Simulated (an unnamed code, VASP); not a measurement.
# Cross-check of Au (Au(100) film of 3 layers) between VASP and the unnamed code, part 2 of 2

Wanted: the spread between two codes on one cell, functional and k mesh. Of the first pair: The structure shown is the start of the unnamed-code relaxation below; VASP solves that cell, so the two are compared at the walk's first step.

VASP 6.6.1 and the unnamed code.

So far. Step 6 (VASP: single point, PBE, relaxed cell, pair 2): The run ends at a pressure of -0.05 GPa, with forces up to 0.0073 eV/Å.

## Step 8: VASP: zone-centre phonons, PBE

Level of this step: PBE; plane waves and PAW (Au) (VASP).

Second derivatives magnify differences that forces hide, and they need a tight electronic threshold.

INCAR reads:

```
SYSTEM = Au
PREC = Accurate
ENCUT = 500
EDIFF = 1E-08
NELM = 120
ISMEAR = 1
SIGMA = 0.2
LREAL = .FALSE.
ALGO = Normal
GGA = PE
NBANDS = 22
LASPH = .TRUE.
LORBIT = 11
LWAVE = .FALSE.
LCHARG = .FALSE.
ISIF = 2
LDIPOL = .TRUE.
IDIPOL = 3
DIPOL = 0.5 0.5 0.236
LVHAR = .TRUE.
IBRION = 8
GGA_COMPAT = .FALSE.
NELMDL = -8
KPAR = 2
```

POSCAR reads:

```
Au
1.0
    2.7967574348      0.0000000000      0.0000000000
    0.0000000000      2.7967574348      0.0000000000
    0.0000000000      0.0000000000     31.9599997232
Au
3
Direct
    0.0000000000      0.0000000000      0.1665454453
    0.5000000000      0.5000000000      0.2359199019
    0.0000000000      0.0000000000      0.3052943585
```

KPOINTS reads:

```
Automatic mesh
0
Gamma
6 6 1
0 0 0
```

The projector-augmented-wave data sets are Au (PBE family, release 64).

Launch:

```console
$ mpirun -np 2 vasp_std
```

Numbers of over 12 decimals in the logs are rounded to 6 here.

The program printed:

```text
[... set-up lines as in an earlier step ...]
 entering main loop
       N       E                     dE             d eps       ncg     rms          rms(c)
DAV:   1     0.225660204303E+03    0.22566E+03   -0.11967E+04   440   0.111E+03
DAV:   2     0.395822224932E+01   -0.22170E+03   -0.20360E+03   624   0.220E+02
DAV:   3    -0.946720244067E+01   -0.13425E+02   -0.12640E+02   506   0.570E+01
DAV:   4    -0.971576845799E+01   -0.24857E+00   -0.24714E+00   544   0.788E+00
[...]
DAV:  26    -0.892574440072E+01   -0.28361E-07   -0.12785E-10   274   0.414E-05    0.758E-06
DAV:  27    -0.892574441169E+01   -0.10976E-07   -0.26197E-12   304   0.235E-05    0.518E-06
DAV:  28    -0.892574441846E+01   -0.67662E-08   -0.13853E-12   292   0.209E-05
   1 F= -.89257444E+01 E0= -.89232365E+01  d E =-.752377E-02
 Linear response reoptimize wavefunctions to high precision
DAV:   1    -0.892574441995E+01   -0.14938E-08    0.39929E-11   292   0.118E-05
DAV:   2    -0.892574442002E+01   -0.61846E-10    0.38579E-11   292   0.419E-06
 Linear response DOF=           4
 Linear response progress:
[...]
RMM:  11    -0.272660778055E+00    0.32877E-07    0.20812E-10  1138   0.115E-05    0.549E-06
RMM:  12    -0.272660848802E+00   -0.70746E-07   -0.29369E-09  1070   0.834E-06    0.513E-07
RMM:  13    -0.272660846032E+00    0.27692E-08   -0.14134E-09   770   0.211E-06    0.387E-07
 first order change of Fermi-energy  -0.37792E-03
 force on displaced ion       2 direction 1 :  -1.237   0.000  -0.000
 Linear response progress:
  Degree of freedom:   4/  4
       N       E                     dE             d eps       ncg     rms          rms(c)
RMM:   1     0.492751383985E-01    0.49275E-01    0.70173E+00  1211   0.735E+00
RMM:   2    -0.400729718976E+00   -0.45000E+00   -0.46426E-02   719   0.171E+00    0.628E-01
RMM:   3    -0.437487829374E+00   -0.36758E-01   -0.28725E-01   756   0.220E+00    0.132E+00
RMM:   4    -0.335604767516E+00    0.10188E+00   -0.61826E-02   709   0.109E+00    0.261E-01
[...]
RMM:  23    -0.333818524062E+00   -0.31350E-07   -0.68596E-11   558   0.256E-06    0.439E-07
RMM:  24    -0.333818551906E+00   -0.27844E-07    0.16035E-10   567   0.220E-06    0.224E-07
RMM:  25    -0.333818556474E+00   -0.45681E-08   -0.12434E-10   247   0.917E-07    0.111E-07
 first order change of Fermi-energy   0.97236E-01
 force on displaced ion       2 direction 3 :  -0.000  -0.000  -5.307
 Linear response finished
```

Hardware: 2 MPI ranks of Intel Xeon Platinum 8488C (Sapphire Rapids), shared host.

Parts of OUTCAR (step 8):

```text
  Total       -0.7093495     -0.7093495      0.7998063      0.0000000      0.0000000      0.0000000
  in kB       -4.5462620     -4.5462620      5.1260050      0.0000000      0.0000000      0.0000000
  external PRESSURE =      -1.3221730 kB  Pullay stress =       0.0000000 kB

 POSITION                                       TOTAL-FORCE (eV/Angst)
 -----------------------------------------------------------------------------------
      0.00000      0.00000      5.32279         0.000000      0.000000     -0.188671
      1.39838      1.39838      7.54000        -0.000000      0.000000     -0.000000
      0.00000      0.00000      9.75721         0.000000      0.000000      0.188671
 -----------------------------------------------------------------------------------
    total drift:                               -0.000000      0.000000     -0.000080

[... 2 further parts left out ...]
```

Energies printed during the response cycles are not total energies of the cell.

## Step 9: unnamed code: zone-centre phonons, PBE

The same cell, functional, mesh and smearing now go to the unnamed code, which takes its cutoff from its data sets.

The cell is taken from a series of runs on this material, whose earlier steps may have relaxed, scaled, displaced or heated it; both programs get it as it stands.

input.yaml reads:

```yaml
crystal:
  lattice:
    - [2.7967574348, 0.0, 0.0]
    - [0.0, 2.7967574348, 0.0]
    - [0.0, 0.0, 31.9599997232]
  atoms:
    - { symbol: Au, position: [0.0, 0.0, 0.1665454453] }
    - { symbol: Au, position: [0.5, 0.5, 0.2359199019] }
    - { symbol: Au, position: [0.0, 0.0, 0.3052943585] }
  periodic: [true, true, false]
kpoints:
  mp_grid: { grid: [6, 6, 1] }
hamiltonian:
  xc: pbe
  pseudopotentials: { kind: paw, paw: { folder: soft_1 } }
scf:
  occupations: { method: methfessel_paxton, width: 0.2 }
output:
  eigenvalues: true
phonons:
  method: dfpt
  qmesh: [2, 2, 1]
  temperatures: { t_max: 1000, t_step: 50 }
  qpath:
    path: [[0.0, 0.0, 0.0], [0.0, 0.5, 0.0], [0.5, 0.5, 0.0], [0.0, 0.0, 0.0]]
    npoints: 10
```

Launch:

```console
$ dft run input.yaml --threads 4 --pin off --max-ram 20480MiB --backend cpu --events-out ev --progress --plain --runs-dir out
```

The program printed:

```text
[...]
largest difference from the sums on the solved wave vectors: F 6.24e-2 eV, S 1.15e-4 and C_V 5.27e-5 eV/K
  zero-point energy: 0.045324 eV/cell   skipped modes (ω ≤ 0): 14, of them read as no rigid motion or as one in doubt: 11 (1.322e-1 modes/cell left out, lowest -18.94 cm⁻¹)   left out of the sums: 1.54e-2 of the cell's modes: C_V's classical limit lies that fraction below 3 k_B per atom; for a crystal, a wire or a layer, F and S can be off by more, and a phonons.interpolated_qmesh denser along its periods is the remedy for the sampling
[key lines of the parts left out:]
SCF converged after 12 iterations
Free energy (F): -39452.886095 eV
Fermi energy:    -5.123886 eV
```

It took 95 s on 4 threads of Arm Neoverse V1, shared host; peak memory 0.96 GiB.

## Step 10: Comparison

What differs besides the data sets and the points named for the pairs above, as far as they apply: VASP's run holds the zone centre alone; the data sets hold 57 valence electrons in the unnamed code (on its PAW soft_1 files) and 33 in VASP; the cutoff is 420 eV in the unnamed code and 500 eV in VASP. Total energies have different zeros and are not compared.

Both answers:

```
                  quantity  unnamed  VASP  difference
optical mode 1 to 2 (cm⁻¹)    19.9   26.9        -7.0
optical mode 3 to 4 (cm⁻¹)    51.0   50.6     +0.79 %
     optical mode 5 (cm⁻¹)    60.9   60.6     +0.49 %
     optical mode 6 (cm⁻¹)   116.5  117.0     -0.44 %
```

Modes are paired by rising frequency, not by their patterns, so a pair may set unlike modes beside each other; they are those without the splitting of longitudinal modes. Where the cell holds vacuum, a pressure given here is an average over it and none of the material.

## Step 11: Results

| Quantity | Value |
| --- | --- |
| r.m.s. force difference (single point, PBE, start cell, pair 1) | 4.8 meV/Å |
| r.m.s. force difference (single point, PBE, relaxed cell, pair 2) | 3.3 meV/Å |
| r.m.s. difference of the optical zone-centre modes, each program's sorted by frequency (zone-centre phonons, PBE) | 4.0 cm⁻¹ |
| difference in optical mode 3 to 4 (zone-centre phonons, PBE) | +0.8 % |

**Reading.** The r.m.s. force difference is 4.8 meV/Å (single point, PBE, start cell, pair 1), within the 12 meV/Å picked in this series as the mark of a large difference. The data sets hold unlike numbers of valence electrons (57 in the unnamed code and 33 in VASP), so part of the differences may come from the potentials. Among the rows given in per cent, the largest difference of the zone-centre phonons, PBE pair is in optical mode 3 to 4, +0.8 %. What causes the difference of the zone-centre phonons, PBE pair stays open here. 2 further pairs of this series are not shown here. Such differences can come from data sets, numerical settings and the points named under the comparisons, not from the functional's error against experiment.

## A fault in the set-up: the dipole correction in a response run

The input of VASP's phonon run in step 8 combines linear response (IBRION = 8) with the dipole correction (LDIPOL). VASP doesn't warn of that, but in this version the combination can spoil the modes that move atoms along the normal. The modes show it: a free slab can be moved in any direction at no cost, so three of them must be zero, yet only two lie within 10 cm⁻¹ of zero.

The rerun leaves the dipole correction out. Changes to INCAR:

```diff
-LDIPOL = .TRUE.
-IDIPOL = 3
-DIPOL = 0.5 0.5 0.236
-LVHAR = .TRUE.
```

The runs of the test:

| run | LDIPOL |
| --- | --- |
| first run | on |
| rerun | off |
| finite displacements | on |

The modes in cm⁻¹, with imaginary ones negative and each column sorted, so that a row need not be the same vibration throughout:

| no. | first run | rerun | finite displacements | unnamed code, unchanged |
| --- | --- | --- | --- | --- |
| 1 | -14.9 | -0.1 | 0.0 | 0.0 |
| 2 | 0.0 | 0.0 | 0.0 | 0.0 |
| 3 | 0.0 | 0.0 | 0.0 | 0.0 |
| 4 | 26.9 | 26.9 | 20.8 | 19.9 |
| 5 | 26.9 | 26.9 | 20.8 | 19.9 |
| 6 | 50.6 | 50.6 | 50.8 | 51.0 |
| 7 | 50.6 | 50.6 | 50.8 | 51.0 |
| 8 | 60.6 | 60.8 | 60.7 | 60.9 |
| 9 | 117.0 | 116.0 | 116.0 | 116.5 |

Finite displacements (IBRION = 6) are an independent check, and do work with the dipole correction. Row by row, the rerun and that check differ most at no. 4 (26.9 against 20.8 cm⁻¹) and no. 5 (26.9 against 20.8 cm⁻¹). Where the two methods differ, the frequency stays in doubt. The first run was on 2 MPI ranks of Intel Xeon Platinum 8488C (Sapphire Rapids), shared host. The new runs used another build of VASP 6.6.1, on 2 MPI ranks of AMD EPYC (Zen 4) in a virtual machine, shared host.

Row by row, the first run and the rerun differ most at no. 1 (-14.9 against -0.1 cm⁻¹). Row by row, the rerun and the unnamed code differ most at no. 4 (26.9 against 19.9 cm⁻¹) and no. 5 (26.9 against 19.9 cm⁻¹). The new values replace the first ones. The other numbers above are still those of the first settings.

[Lines on the potential files, build, host, timing and source positions are cut from VASP's logs without a mark.]

[Logs are printed without paths, hosts, clocks, repeated set-up lines and the standing remarks that a program may print on its own settings, such as how far it seeks lower states.]

[Hosts, paths, dates, database ids (printed as entryN), source tags and the programs' standing remarks are cut or masked in the printed files.]

[VASP runs that did not converge can be left out without a line of their own.]
